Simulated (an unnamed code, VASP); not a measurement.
# WSe2 in two plane-wave programs

One calculation is typed for both programs; each brings its own data sets. How far apart do they land? The cell is taken from a series of runs on this material, whose earlier steps may have relaxed, scaled, displaced or heated it; both programs get it as it stands.

Method: plane waves, with VASP 6.6.1 beside it; PBE0 form with 75 % exact exchange, in the unnamed code.

## (1) The structure

The structure is hexagonal, space group P6_3/mmc (No. 194). The conventional cell has a = 3.290 Å, b = 3.290 Å, c = 12.970 Å, α = 90.00°, β = 90.00°, γ = 120.00°. Nearest to W lie 6 Se at 2.53 Å. Nearest to Se lie 3 W at 2.53 Å. Farther neighbours and most contacts between anions are not listed.

As a file:

```xyz
6
Lattice="3.2900 0.0000 0.0000 -1.6450 2.8492 0.0000 0.0000 0.0000 12.9700" Properties=species:S:1:pos:R:3 pbc="T T T"
W     0.0000    1.8995    3.2425
W     1.6450    0.9497    9.7275
Se    0.0000    1.8995    8.0544
Se    1.6450    0.9497    1.5694
Se    0.0000    1.8995   11.4006
Se    1.6450    0.9497    4.9156
```

## (2) VASP: G0W0 gap, PBE0 form with 75 % exact exchange

Quasiparticle shifts depend on high empty states and on the cores, so they are the hardest test of two PAW sets.

Lines of VASP's logs that name or quote its potential files are left out.

The run reads the wave functions of an earlier VASP run, which isn't shown here.

INCAR reads:

```
SYSTEM = WSe2
PREC = Accurate
ENCUT = 340
ISMEAR = 0
SIGMA = 0.01
LREAL = .FALSE.
LHFCALC = .TRUE.
AEXX = 0.25
GGA = PE
LASPH = .TRUE.
NBANDS = 544
PRECFOCK = Fast
ALGO = EVGW0
NELMGW = 1
ENCUTGW = 150
NOMEGA = 64
NBANDSGW = 48
LWAVE = .FALSE.
LCHARG = .FALSE.
```

POSCAR reads:

```
WSe2
1.0
    3.2900000000      0.0000000000      0.0000000000
   -1.6450000000      2.8492235785      0.0000000000
    0.0000000000      0.0000000000     12.9700000000
W Se
2 4
Direct
    0.3333333333      0.6666666667      0.2500000000
    0.6666666667      0.3333333333      0.7500000000
    0.3333333333      0.6666666667      0.6210000000
    0.6666666667      0.3333333333      0.1210000000
    0.3333333333      0.6666666667      0.8790000000
    0.6666666667      0.3333333333      0.3790000000
```

KPOINTS reads:

```
Automatic mesh
0
Gamma
6 6 2
0 0 0
```

Potentials, in the order of the species: W_sv_GW and Se_GW (PBE family, release 64).

Command:

```
> mpirun -np 16 vasp_std
```

Numbers of over 12 decimals in the logs are rounded to 6 here.

Output:

```text
[banner, memory and clock lines left out]
running   16 mpi-ranks, on    1 nodes
 distrk:  each k-point on   16 cores,    1 groups
 distr:  one band on    1 cores,   16 groups

 POSCAR found type information on POSCAR W Se
 POSCAR found :  2 types and       6 ions
|                                                                             |
|           W    W    AA    RRRRR   N    N  II  N    N   GGGG   !!!           |
|           W    W   A  A   R    R  NN   N  II  NN   N  G    G  !!!           |
|           W    W  A    A  R    R  N N  N  II  N N  N  G       !!!           |
|           W WW W  AAAAAA  RRRRR   N  N N  II  N  N N  G  GGG   !            |
|           WW  WW  A    A  R   R   N   NN  II  N   NN  G    G                |
|           W    W  A    A  R    R  N    N  II  N    N   GGGG   !!!           |
|                                                                             |
|     For optimal performance we recommend to set                             |
|       NCORE = 2 up to number-of-cores-per-socket                            |
|     NCORE specifies how many cores store one orbital (NPAR=cpu/NCORE).      |
|     This setting can greatly improve the performance of VASP for DFT.       |
|     The default, NCORE=1 might be grossly inefficient on modern             |
|     multi-core architectures or massively parallel machines. Do your [...]  |
|     Unfortunately you need to use the default for GW and RPA                |
|     calculations (for HF NCORE is supported but not extensively tested      |
|     yet).                                                                   |
|                                                                             |

|                                                                             |
|           W    W    AA    RRRRR   N    N  II  N    N   GGGG   !!!           |
|           W    W   A  A   R    R  NN   N  II  NN   N  G    G  !!!           |
|           W    W  A    A  R    R  N N  N  II  N N  N  G       !!!           |
|           W WW W  AAAAAA  RRRRR   N  N N  II  N  N N  G  GGG   !            |
|           WW  WW  A    A  R   R   N   NN  II  N   NN  G    G                |
|           W    W  A    A  R    R  N    N  II  N    N   GGGG   !!!           |
|                                                                             |
|     The default for ENCUTGWSOFT is different in this version of VASP.       |
|     please manually set ENCUTGWSOFT =150 in the INCAR file.                 |
|                                                                             |

 LDA part: xc-table for (Slater+PW92), standard interpolation
 found WAVECAR, reading the header
 POSCAR, INCAR and KPOINTS ok, starting setup
 FFT: planning ... GRIDC
 FFT: planning ... GRID_SOFT
 FFT: planning ... GRID
 reading WAVECAR
 the WAVECAR file was read successfully
 initial charge from wavefunction

 The Fermi energy was updated, please check that it is located mid-gap
 values below the HOMO (VB) or above the LUMO (CB) will cause erroneous energies
 E-fermi :   6.9479

 calculate exact exchange contribution
 the WAVEDER file was read successfully
energies w=
    0.000    0.000    0.941    0.000    1.881    0.000    2.816    0.000
    3.745    0.000    4.667    0.000    5.580    0.000    6.482    0.000
    7.373    0.000    8.253    0.000    9.121    0.000    9.977    0.000
   10.821    0.000   11.654    0.000   12.477    0.000   13.290    0.000
   14.094    0.000   14.891    0.000   15.682    0.000   16.467    0.000
   17.250    0.000   18.031    0.000   18.811    0.000   19.593    0.000
   20.378    0.000   21.169    0.000   21.967    0.000   22.775    0.000
   23.594    0.000   24.428    0.000   25.278    0.000   26.149    0.000
   27.043    0.000   27.964    0.000   28.915    0.000   29.901    0.000
   30.927    0.000   31.999    0.000   33.122    0.000   34.304    0.000
   35.553    0.000   36.879    0.000   38.292    0.000   39.804    0.000
   41.433    0.000   43.195    0.000   45.113    0.000   47.211    0.000
   49.523    0.000   52.088    0.000   54.954    0.000   58.183    0.000
   61.855    0.000   66.073    0.000   70.972    0.000   76.736    0.000
   83.621    0.000   91.988    0.000  102.374    0.000  115.601    0.000
  133.007    0.000  156.912    0.000  191.736    0.000  247.061    0.000
 responsefunction array rank=     528
 LDA part: xc-table for (Slater+PW92), standard interpolation

 allocating   4 responsefunctions rank=   528
 shmem allocating  64 responsefunctions rank=   528
 response function shared by NCSHMEM nodes    1
 Doing            4  frequencies on each core in blocks of           64
NQ=   1    0.0000    0.0000    0.0000,
|.........|.........|.........|.........|.........|.........|.........|.........
 performed       2670000 updates of chi_q(r,r)
 total number of BLAS operations       5843.73 Gflops
NQ=   2    0.1667    0.0000    0.0000,
|.........|.........|.........|.........|.........|.........|.........|.........
 performed       7742000 updates of chi_q(r,r)
 total number of BLAS operations      16399.28 Gflops
NQ=   3    0.3333    0.0000    0.0000,
|.........|.........|.........|.........|.........|.........|.........|.........
 performed      12814000 updates of chi_q(r,r)
 total number of BLAS operations      26707.93 Gflops
NQ=   4    0.5000    0.0000    0.0000,
|.........|.........|.........|.........|.........|.........|.........|.........
 performed      16529000 updates of chi_q(r,r)
 total number of BLAS operations      34682.53 Gflops
NQ=   5    0.1667    0.1667    0.0000,
|.........|.........|.........|.........|.........|.........|.........|.........
 performed      21601000 updates of chi_q(r,r)
 total number of BLAS operations      45279.52 Gflops
NQ=   6    0.3333    0.1667    0.0000,
|.........|.........|.........|.........|.........|.........|.........|.........
 performed      27300000 updates of chi_q(r,r)
 total number of BLAS operations      56953.78 Gflops
NQ=   7    0.3333    0.3333    0.0000,
|.........|.........|.........|.........|.........|.........|.........|.........
 performed      30492000 updates of chi_q(r,r)
 total number of BLAS operations      63212.24 Gflops
NQ=   8    0.0000    0.0000    0.5000,
|.........|.........|.........|.........|.........|.........|.........|.........
 performed      33162000 updates of chi_q(r,r)
 total number of BLAS operations      68944.77 Gflops
NQ=   9    0.1667    0.0000    0.5000,
|.........|.........|.........|.........|.........|.........|.........|.........
 performed      38234000 updates of chi_q(r,r)
 total number of BLAS operations      79583.27 Gflops
NQ=  10    0.3333    0.0000    0.5000,
|.........|.........|.........|.........|.........|.........|.........|.........
 performed      43306000 updates of chi_q(r,r)
 total number of BLAS operations      89647.93 Gflops
NQ=  11    0.5000    0.0000    0.5000,
|.........|.........|.........|.........|.........|.........|.........|.........
 performed      47021000 updates of chi_q(r,r)
 total number of BLAS operations      97317.61 Gflops
NQ=  12    0.1667    0.1667    0.5000,
|.........|.........|.........|.........|.........|.........|.........|.........
 performed      52093000 updates of chi_q(r,r)
 total number of BLAS operations     107708.23 Gflops
NQ=  13    0.3333    0.1667    0.5000,
|.........|.........|.........|.........|.........|.........|.........|.........
 performed      57792000 updates of chi_q(r,r)
 total number of BLAS operations     119474.96 Gflops
NQ=  14    0.3333    0.3333    0.5000,
|.........|.........|.........|.........|.........|.........|.........|.........
 performed      60984000 updates of chi_q(r,r)
 total number of BLAS operations     126118.47 Gflops
 resolving degeneracies of screened two electron integrals

 calculate QP shifts <psi_nk| G(iteration)W_0 |psi_nk>: iteration 1
 entering main loop
```

Parts of OUTCAR (step 2):

```text
ion  position               nearest neighbor table
   1  0.333  0.667  0.250-   4 2.53   6 2.53   4 2.53   6 2.53   4 2.53   6 2.53
   2  0.667  0.333  0.750-   3 2.53   5 2.53   3 2.53   5 2.53   3 2.53   5 2.53
   3  0.333  0.667  0.621-   2 2.53   2 2.53   2 2.53
   4  0.667  0.333  0.121-   1 2.53   1 2.53   1 2.53
   5  0.333  0.667  0.879-   2 2.53   2 2.53   2 2.53
   6  0.667  0.333  0.379-   1 2.53   1 2.53   1 2.53

  LATTYP: Found a hexagonal cell.
 ALAT       =     3.2900000000
 C/A-ratio  =     3.9422492401

 Subroutine GETGRP returns: Found 24 space group operations
 (whereof 12 operations were pure point group operations)

The static configuration has the point symmetry D_3d.
 The point group associated with its full space group is D_6h.

 Found     14 irreducible k-points:

   k-points           NKPTS =     14   k-points in BZ     NKDIM =     72   number of bands    NBANDS=    544

   dimension x,y,z NGX =    20 NGY =   20 NGZ =   80
   dimension x,y,z NGXF=    40 NGYF=   40 NGZF=  160

   ENCUT  =  340.0 eV  24.99 Ry    5.00 a.u.   4.95  4.95 19.50*2*pi/ulx,y,z

   NELECT =      52.0000    total number of electrons

  energy-cutoff  :      340.00
  volume of cell :      121.58
      direct lattice vectors                 reciprocal lattice vectors
     3.290000000  0.000000000  0.000000000     0.303951368  0.175486404  0.000000000
    -1.645000000  2.849223579  0.000000000     0.000000000  0.350972808  0.000000000
     0.000000000  0.000000000 12.970000000     0.000000000  0.000000000  0.077101002

 k-points in reciprocal lattice and weights: Automatic mesh
   0.00000000  0.00000000  0.00000000       0.014
   0.16666667  0.00000000  0.00000000       0.083
   0.33333333  0.00000000  0.00000000       0.083
   0.50000000  0.00000000  0.00000000       0.042
   0.16666667  0.16666667  0.00000000       0.083
   0.33333333  0.16666667  0.00000000       0.167
   0.33333333  0.33333333  0.00000000       0.028
   0.00000000  0.00000000  0.50000000       0.014
   0.16666667  0.00000000  0.50000000       0.083
[...]
0.33333333  0.16666667  0.50000000       0.167
   0.33333333  0.33333333  0.50000000       0.028

 E-fermi :   6.9479

 QP shifts <psi_nk| G(iteration)W_0 |psi_nk>: iteration 1
 for sc-GW calculations column KS-energies equals QP-energies in previous step
 and V_xc(KS)=  KS-energies - (<T + V_ion + V_H > + <T+V_H+V_ion>^1  + <V_x>^1)
 k-point   1 :       0.0000    0.0000    0.0000
  band No.  KS-energies  QP-energies   sigma(KS)   V_xc(KS)     V^pw_x(r,r')   Z            occupation Imag(sigma)
    ...
     23       4.1818       4.3851     -15.1668     -15.4218     -16.2582       0.7971       2.0000       0.1582
     24       4.5746       4.6427     -13.5228     -13.6072     -14.9950       0.8053       2.0000       0.1762
     25       4.6298       4.8759     -14.1866     -14.4973     -15.0839       0.7921       2.0000       0.1579
     26       5.8887       6.1093     -15.0726     -15.3502     -15.5057       0.7946       2.0000       0.1062
     27       9.8595       9.6414     -13.6559     -13.3821      -9.6696       0.7966       0.0000      -0.2346
     28       9.8595       9.6414     -13.6559     -13.3821      -9.6696       0.7966       0.0000      -0.2346
     29       9.9154       9.6860     -13.5690     -13.2810      -9.5654       0.7966       0.0000      -0.2367
     30       9.9154       9.6860     -13.5690     -13.2810      -9.5654       0.7966       0.0000      -0.2367
    ...

 k-point   2 :       0.1667    0.0000    0.0000
  band No.  KS-energies  QP-energies   sigma(KS)   V_xc(KS)     V^pw_x(r,r')   Z            occupation Imag(sigma)
    ...
     23       3.7466       3.8761     -13.7354     -13.8973     -15.2667       0.8003       2.0000       0.1898
     24       4.5992       4.6835     -13.5255     -13.6301     -14.9943       0.8053       2.0000       0.1744
     25       4.6341       4.9016     -14.4843     -14.8222     -15.4223       0.7915       2.0000       0.1591
     26       5.1241       5.3718     -14.7489     -15.0606     -15.4923       0.7946       2.0000       0.1359
     27       8.7771       8.5273     -13.1464     -12.8335      -9.3816       0.7986       0.0000      -0.2146
     28       9.3902       9.2044     -13.6971     -13.4651      -9.6394       0.8006       0.0000      -0.2285
     29       9.4086       9.1597     -13.7002     -13.3864      -9.8903       0.7933       0.0000      -0.2330
     30       9.5000       9.2412     -13.7987     -13.4719      -9.8622       0.7918       0.0000      -0.2474
    ...

 k-point   3 :       0.3333    0.0000    0.0000
  band No.  KS-energies  QP-energies   sigma(KS)   V_xc(KS)     V^pw_x(r,r')   Z            occupation Imag(sigma)
    ...
     23       3.9405       4.2209     -14.0218     -14.3760     -15.1992       0.7915       2.0000       0.1889
     24       3.9781       4.1512     -14.0860     -14.3031     -15.5929       0.7968       2.0000       0.1906
     25       4.1485       4.3266     -14.2563     -14.4794     -15.6846       0.7983       2.0000       0.1825
     26       4.2071       4.4917     -14.2871     -14.6461     -15.4185       0.7926       2.0000       0.1782
     27       8.6629       8.4242     -13.6606     -13.3601      -9.7688       0.7943       0.0000      -0.2249
     28       9.0627       8.8607     -14.7860     -14.5290     -10.7441       0.7860       0.0000      -0.2438
     29       9.2580       9.0488     -14.8952     -14.6286     -10.7873       0.7847       0.0000      -0.2532
     30       9.5157       9.2655     -14.2538     -13.9364     -10.1101       0.7884       0.0000      -0.2636
    ...

 k-point   4 :       0.5000    0.0000    0.0000
  band No.  KS-energies  QP-energies   sigma(KS)   V_xc(KS)     V^pw_x(r,r')   Z            occupation Imag(sigma)
    ...
     23       4.1889       4.3894     -13.3697     -13.6199     -14.5987       0.8012       2.0000       0.1746
     24       4.2707       4.3873     -13.6116     -13.7568     -15.0733       0.8031       2.0000       0.1793
     25       4.3737       4.6084     -13.8769     -14.1711     -15.0161       0.7980       2.0000       0.1691
     26       4.5396       4.6583     -13.8107     -13.9582     -15.1859       0.8051       2.0000       0.1697
     27       9.3208       9.1378     -15.8917     -15.6561     -11.4887       0.7768       0.0000      -0.2781
     28       9.3687       9.1814     -15.8881     -15.6466     -11.4591       0.7756       0.0000      -0.2815
     29       9.5208       9.2711     -14.3063     -13.9886     -10.0216       0.7860       0.0000      -0.2776
     30       9.9050       9.6540     -15.4323     -15.1091     -10.8715       0.7764       0.0000      -0.3146
    ...

[... 4 further parts left out ...]
```

This run has no spin polarisation, so a moment on W, if there is one, isn't seen.

## Correction: the share of exact exchange, and the frequency grid

The two programs did not start from the same functional. The comparison was meant to have 75 % exact exchange, as the headings say and as the unnamed code was given, but the INCAR of VASP's run of step 2 has AEXX = 0.25. That is a valid input, so VASP had no reason to object, and the first comparison says nothing about the programs. The ground state, the empty bands and the GW step all have to be run again with the right share.

The frequency grid is coarse too. With NOMEGA = 64 and the range left to VASP, the grid reaches 247 eV, and near 10 eV its points lie 0.84 eV apart. Unless CSHIFT is set, fewer frequencies also mean a wider broadening of the response, and a wide broadening shifts the quasiparticle levels.

The rerun takes more frequencies, sets the end of the grid's dense part (OMEGAMAX), and fixes CSHIFT so that grid and broadening can be tested one at a time. After a fresh ground state and empty bands, the GW step runs with these changes:

```diff
-AEXX = 0.25
+AEXX = 0.75
-NOMEGA = 64
+NOMEGA = 384
+MAXMEM = 1400
+OMEGAMAX = 30
+CSHIFT = 0.2
```

MAXMEM only caps each rank's memory. Started by `mpirun -np 16 vasp_std`, it gives these band edges in OUTCAR:

```text
 k-point   1 :       0.0000    0.0000    0.0000
  band No.  KS-energies  QP-energies   sigma(KS)   V_xc(KS)     V^pw_x(r,r')   Z            occupation Imag(sigma)
    ...
     26       4.3640       5.6850     -15.0149     -16.5801     -15.6222       0.8440       2.0000       0.0053
    ...
 k-point   5 :       0.1667    0.1667    0.0000
  band No.  KS-energies  QP-energies   sigma(KS)   V_xc(KS)     V^pw_x(r,r')   Z            occupation Imag(sigma)
    ...
     27       9.0119       7.9015     -12.6682     -11.3633      -9.1692       0.8510       0.0000      -0.0294
```

The series that tests it:

| run | NOMEGA | OMEGAMAX (eV) | CSHIFT (eV) | spacing near 10 eV (eV) | gap (eV) |
| --- | --- | --- | --- | --- | --- |
| first run | 64 | default | default | 0.84 | 1.672 |
| with AEXX mended | 64 | default | default | 2.07 | 2.263 |
| test | 192 | 30 | 0.4 | 0.30 | 2.226 |
| test | 192 | 30 | 0.2 | 0.30 | 2.219 |
| rerun | 384 | 30 | 0.2 | 0.15 | 2.217 |

Doubling the grid from 192 to 384 points moves the gap by 3 meV. Halving the broadening from 0.4 to 0.2 eV moves it by 6 meV. The rerun is thus converged in the frequency integration to about 0.02 eV. Differences are taken before rounding. The first run was on 16 MPI ranks of AMD EPYC 7R43 (Zen 3), shared host. The new runs used another build of VASP 6.6.1, on 16 MPI ranks of AMD EPYC (Zen 4) in a virtual machine, shared host.

The quasiparticle gap on this mesh is 2.22 eV, not 1.67 eV: the first set-up put it 0.54 eV (25 %) too low. The smallest direct gap goes from 2.29 to 2.66 eV. Convergence in the bands, the response cutoff and the k mesh is a separate matter, which this test doesn't settle.

[end of part 1 of 2]

[Lines on the potential files, build, host, timing and source positions are cut from VASP's logs without a mark.]

[Logs are printed without paths, hosts, clocks, repeated set-up lines and the standing remarks that a program may print on its own settings, such as how far it seeks lower states.]

[Hosts, paths, dates, database ids (printed as entryN), source tags and the programs' standing remarks are cut or masked in the printed files.]

[VASP runs that did not converge can be left out without a line of their own.]
